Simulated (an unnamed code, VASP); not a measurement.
# Cross-check of OsAu (Au-Os-Os-Au stack, (100) layers) between VASP and the unnamed code, part 3 of 3

One calculation is typed for both programs; each brings its own data sets. How far apart do they land? The cell is taken from a series of runs on this material, whose earlier steps may have relaxed, scaled, displaced or heated it; both programs get it as it stands.

VASP 6.6.1 and the unnamed code.

So far: Starting point; the unnamed code: zone-centre phonons, LDA; VASP: zone-centre phonons, LDA.

**3. VASP: zone-centre phonons, LDA (continued)**

Level of this step: LDA; plane waves and PAW (Au, Os) (VASP).

Numbers of over 12 decimals in the logs are rounded to 6 here.

From OUTCAR (step 3):

```text
ion  position               nearest neighbor table
   1  0.000  0.000  0.155-   3 2.83   3 2.83   3 2.83   3 2.83
   2  0.500  0.500  0.320-   4 2.83   4 2.83   4 2.83   4 2.83
   3  0.500  0.500  0.213-   4 2.55   4 2.55   4 2.55   4 2.55   1 2.83   1 2.83   1 2.83   1 2.83

  LATTYP: Found a simple tetragonal cell.
 ALAT       =     2.7224616900
 C/A-ratio  =    12.9644716134

 Subroutine GETGRP returns: Found 16 space group operations
 (whereof  8 operations were pure point group operations)

The static configuration has the point symmetry C_4v.
 The point group associated with its full space group is D_4h.

 Found     10 irreducible k-points:

   k-points           NKPTS =     10   k-points in BZ     NKDIM =     10   number of bands    NBANDS=     25

   dimension x,y,z NGX =    24 NGY =   24 NGZ =  288
   dimension x,y,z NGXF=    48 NGYF=   48 NGZF=  576

   ENCUT  =  600.0 eV  44.10 Ry    6.64 a.u.   5.44  5.44 70.49*2*pi/ulx,y,z

   NELECT =      38.0000    total number of electrons

 k-points in reciprocal lattice and weights: Automatic mesh
   0.00000000  0.00000000  0.00000000       0.028
   0.16666667  0.00000000  0.00000000       0.111
   0.33333333  0.00000000  0.00000000       0.111
   0.50000000  0.00000000  0.00000000       0.056
   0.16666667  0.16666667  0.00000000       0.111
   0.33333333  0.16666667  0.00000000       0.222
   0.50000000  0.16666667  0.00000000       0.111
   0.33333333  0.33333333  0.00000000       0.111
   0.50000000  0.33333333  0.00000000       0.111
   0.50000000  0.50000000  0.00000000       0.028

 dipolmoment           0.000000      0.000000      0.000000 electrons x Angstroem

 average (electrostatic) potential at core
       1 -75.5220       2 -75.5220       3 -54.6180       4 -54.6180

  Total        0.5324540      0.5324540      0.0364654      0.0000000      0.0000000      0.0000000
  in kB        3.2610127      3.2610127      0.2233324      0.0000000      0.0000000      0.0000000
  external PRESSURE =       2.2484526 kB  Pullay stress =       0.0000000 kB

  energy-cutoff  :      600.00
  volume of cell :      261.60
      direct lattice vectors                 reciprocal lattice vectors
     2.722461690  0.000000000  0.000000000     0.367314627  0.000000000  0.000000000
     0.000000000  2.722461690  0.000000000     0.000000000  0.367314627  0.000000000
     0.000000000  0.000000000 35.295277299     0.000000000  0.000000000  0.028332402

 POSITION                                       TOTAL-FORCE (eV/Angst)
 -----------------------------------------------------------------------------------
      0.00000      0.00000      5.45653         0.000000     -0.000000     -0.151705
      1.36123      1.36123     11.29111         0.000000      0.000000      0.151705
      1.36123      1.36123      7.53527         0.000000     -0.000000      0.494136
      0.00000      0.00000      9.21237        -0.000000     -0.000000     -0.494136
 -----------------------------------------------------------------------------------
    total drift:                                0.000000      0.000000      0.000040

 Eigenvectors and eigenvalues of the dynamical matrix
 ----------------------------------------------------

   1 f  =    7.070538 THz    44.425501 2PiTHz  235.847765 cm-1    29.241383 meV
             X         Y         Z           dx          dy          dz
      0.000000  0.000000  5.456527     0.000000   -0.000000    0.131433
      1.361231  1.361231 11.291113    -0.000000    0.000000   -0.131433
      1.361231  1.361231  7.535273    -0.000000    0.000000   -0.694784
      0.000000  0.000000  9.212367     0.000000   -0.000000    0.694784

   2 f  =    5.882979 THz    36.963849 2PiTHz  196.235065 cm-1    24.330036 meV
             X         Y         Z           dx          dy          dz
      0.000000  0.000000  5.456527    -0.005286    0.036321   -0.000000
      1.361231  1.361231 11.291113     0.005286   -0.036321    0.000000
      1.361231  1.361231  7.535273     0.101692   -0.698793   -0.000000
      0.000000  0.000000  9.212367    -0.101692    0.698793    0.000000

   3 f  =    5.882979 THz    36.963849 2PiTHz  196.235065 cm-1    24.330036 meV
             X         Y         Z           dx          dy          dz
      0.000000  0.000000  5.456527    -0.036321   -0.005286   -0.000000
      1.361231  1.361231 11.291113     0.036321    0.005286   -0.000000
      1.361231  1.361231  7.535273     0.698793    0.101692    0.000000
      0.000000  0.000000  9.212367    -0.698793   -0.101692    0.000000

   4 f  =    4.382651 THz    27.537011 2PiTHz  146.189516 cm-1    18.125182 meV
             X         Y         Z           dx          dy          dz
      0.000000  0.000000  5.456527    -0.000000    0.000000    0.551610
      1.361231  1.361231 11.291113    -0.000000    0.000000    0.551610
      1.361231  1.361231  7.535273     0.000000   -0.000000   -0.442410
      0.000000  0.000000  9.212367    -0.000000    0.000000   -0.442410

   5 f  =    2.771516 THz    17.413951 2PiTHz   92.447833 cm-1    11.462065 meV
             X         Y         Z           dx          dy          dz
      0.000000  0.000000  5.456527    -0.000000   -0.000000   -0.694784
      1.361231  1.361231 11.291113    -0.000000    0.000000    0.694784
      1.361231  1.361231  7.535273     0.000000    0.000000   -0.131433
      0.000000  0.000000  9.212367    -0.000000    0.000000    0.131433

   6 f  =    2.247081 THz    14.118828 2PiTHz   74.954565 cm-1     9.293177 meV
             X         Y         Z           dx          dy          dz
      0.000000  0.000000  5.456527     0.316641   -0.381781    0.000000
      1.361231  1.361231 11.291113     0.316641   -0.381781    0.000000
      1.361231  1.361231  7.535273    -0.321725    0.387911    0.000000
      0.000000  0.000000  9.212367    -0.321725    0.387911    0.000000

   7 f  =    2.247081 THz    14.118828 2PiTHz   74.954565 cm-1     9.293177 meV
             X         Y         Z           dx          dy          dz
      0.000000  0.000000  5.456527    -0.381781   -0.316641    0.000000
      1.361231  1.361231 11.291113    -0.381781   -0.316641    0.000000
      1.361231  1.361231  7.535273     0.387911    0.321725    0.000000
      0.000000  0.000000  9.212367     0.387911    0.321725    0.000000

   8 f  =    1.590338 THz     9.992388 2PiTHz   53.047965 cm-1     6.577106 meV
             X         Y         Z           dx          dy          dz
      0.000000  0.000000  5.456527     0.439730    0.552531   -0.000000
      1.361231  1.361231 11.291113    -0.439730   -0.552531    0.000000
      1.361231  1.361231  7.535273     0.022856    0.028719   -0.000000
      0.000000  0.000000  9.212367    -0.022856   -0.028719   -0.000000

   9 f  =    1.590338 THz     9.992388 2PiTHz   53.047965 cm-1     6.577106 meV
             X         Y         Z           dx          dy          dz
      0.000000  0.000000  5.456527     0.552531   -0.439730    0.000000
      1.361231  1.361231 11.291113    -0.552531    0.439730   -0.000000
      1.361231  1.361231  7.535273     0.028719   -0.022856    0.000000
      0.000000  0.000000  9.212367    -0.028719    0.022856    0.000000

  10 f/i=    0.001738 THz     0.010917 2PiTHz    0.057958 cm-1     0.007186 meV
             X         Y         Z           dx          dy          dz
      0.000000  0.000000  5.456527     0.076953   -0.498057   -0.000000
      1.361231  1.361231 11.291113     0.076953   -0.498057   -0.000000
      1.361231  1.361231  7.535273     0.075737   -0.490185   -0.000000
      0.000000  0.000000  9.212367     0.075737   -0.490185   -0.000000

  11 f/i=    0.001738 THz     0.010917 2PiTHz    0.057958 cm-1     0.007186 meV
             X         Y         Z           dx          dy          dz
      0.000000  0.000000  5.456527    -0.498057   -0.076953   -0.000000
      1.361231  1.361231 11.291113    -0.498057   -0.076953   -0.000000
      1.361231  1.361231  7.535273    -0.490185   -0.075737   -0.000000
      0.000000  0.000000  9.212367    -0.490185   -0.075737   -0.000000

  12 f/i=    0.520262 THz     3.268905 2PiTHz   17.354087 cm-1     2.151632 meV
             X         Y         Z           dx          dy          dz
      0.000000  0.000000  5.456527    -0.000000   -0.000000    0.442410
      1.361231  1.361231 11.291113    -0.000000   -0.000000    0.442410
      1.361231  1.361231  7.535273    -0.000000   -0.000000    0.551610
      0.000000  0.000000  9.212367    -0.000000   -0.000000    0.551610

 ELASTIC MODULI CONTR FROM IONIC RELAXATION (kBar)
 Direction    XX          YY          ZZ          XY          YZ          ZX
 --------------------------------------------------------------------------------
 XX        -126.7740   -126.7740   -234.5781      0.0000     -0.0000      0.0000
 YY        -126.7740   -126.7740   -234.5781      0.0000     -0.0000      0.0000
 ZZ        -234.5781   -234.5781   -444.0996      0.0000     -0.0000      0.0000
 XY           0.0000      0.0000      0.0000      0.0000      0.0000      0.0000
 YZ          -0.0000     -0.0000     -0.0000      0.0000   -216.6728      0.0000
 ZX           0.0000      0.0000      0.0000      0.0000      0.0000   -382.3643
 --------------------------------------------------------------------------------

 vacuum level on the upper side and lower side of the slab         3.485         3.485
```

Energies printed during the response cycles are not total energies of the cell.

**4. Comparison**

Known differences besides the potentials themselves: the two LDA forms differ slightly; the unnamed code cuts the interaction across the vacuum, VASP repeats the sheet with a dipole correction (LDIPOL); VASP's run holds the zone centre alone; the data sets hold 70 valence electrons in the unnamed code (on its PAW soft_1 files) and 38 in VASP; the cutoff is 420 eV in the unnamed code and 600 eV in VASP; VASP's log shows a relativistic correction to its local exchange, the unnamed code's none. Total energies have different zeros and are not compared.

Both answers:

```
                              quantity  unnamed  VASP  difference
frequency 1 of the sorted lists (cm⁻¹)     0.0  -17.4       +17.4
```

That frequency is where the two lists differ most. Here are all the zone-centre modes by rising frequency (cm⁻¹; imaginary ones negative). Three are rigid translations and should lie at zero:

```
program                                                                        modes
 unnamed     0.0, 0.0, 0.0, 52.4, 52.4, 74.2, 74.2, 92.2, 142.1, 197.3, 197.3, 236.2
   VASP  -17.4, -0.1, -0.1, 53.0, 53.0, 75.0, 75.0, 92.4, 146.2, 196.2, 196.2, 235.8
```

Not compared: the zone-centre modes one by one (VASP has an acoustic mode far from zero). Where the cell holds vacuum, a pressure given here is an average over it and none of the material.

**5. What came out**

| Quantity | Value |
| --- | --- |
| difference in frequency 1 of the sorted lists (zone-centre phonons, LDA) | 17 cm⁻¹ |

**Reading.** The difference in frequency 1 of the sorted lists is 17 cm⁻¹ (zone-centre phonons, LDA). The data sets hold unlike numbers of valence electrons (70 in the unnamed code and 38 in VASP), so part of the differences may come from the potentials. What causes the difference of the zone-centre phonons, LDA pair stays open here. Such differences can come from data sets, numerical settings and the points named under the comparisons, not from the functional's error against experiment.

**Rerun: the dipole correction in a response run**

The input of VASP's phonon run of OsAu at LDA combines linear response (IBRION = 8) with the dipole correction (LDIPOL). VASP doesn't warn of that, but in this version the combination can spoil the modes that move atoms along the normal. The modes show it: a free slab can be moved in any direction at no cost, so three of them must be zero, yet only two lie within 10 cm⁻¹ of zero.

The rerun leaves the dipole correction out. Changes to INCAR:

```diff
-LDIPOL = .TRUE.
-IDIPOL = 3
-DIPOL = 0.5 0.5 0.237
-LVHAR = .TRUE.
```

The runs side by side:

| run | LDIPOL |
| --- | --- |
| first run | on |
| rerun | off |
| finite displacements | on |

The modes in cm⁻¹, with imaginary ones negative and each column sorted, so that a row need not be the same vibration throughout:

| no. | first run | rerun | finite displacements | unnamed code, unchanged |
| --- | --- | --- | --- | --- |
| 1 | -17.4 | -0.1 | 0.0 | 0.0 |
| 2 | -0.1 | -0.1 | 0.0 | 0.0 |
| 3 | -0.1 | 0.0 | 0.0 | 0.0 |
| 4 | 53.0 | 53.1 | 53.0 | 52.4 |
| 5 | 53.0 | 53.1 | 53.0 | 52.4 |
| 6 | 75.0 | 75.0 | 74.8 | 74.2 |
| 7 | 75.0 | 75.0 | 74.8 | 74.2 |
| 8 | 92.4 | 93.0 | 92.9 | 92.2 |
| 9 | 146.2 | 142.7 | 142.8 | 142.1 |
| 10 | 196.2 | 196.2 | 196.4 | 197.3 |
| 11 | 196.2 | 196.2 | 196.4 | 197.3 |
| 12 | 235.8 | 235.8 | 233.6 | 236.2 |

Finite displacements (IBRION = 6) are an independent check, and do work with the dipole correction. Row by row, the rerun and that check differ by at most 2.3 cm⁻¹. Differences are taken before rounding. The first run was on 2 MPI ranks of Intel Xeon Platinum 8559C (Emerald Rapids), shared host. The new runs used another build of VASP 6.6.1, on 2 MPI ranks of AMD EPYC (Zen 3) in a virtual machine, shared host.

Row by row, the first run and the rerun differ most at no. 1 (-17.4 against -0.1 cm⁻¹). Row by row, the rerun and the unnamed code differ by at most 1.1 cm⁻¹. The new values replace the first ones. The other numbers above are still those of the first settings.

[Lines on the potential files, build, host, timing and source positions are cut from VASP's logs without a mark.]

[Logs are printed without paths, hosts, clocks, repeated set-up lines and the standing remarks that a program may print on its own settings, such as how far it seeks lower states.]

[Hosts, paths, dates, database ids (printed as entryN), source tags and the programs' standing remarks are cut or masked in the printed files.]

[VASP runs that did not converge can be left out without a line of their own.]
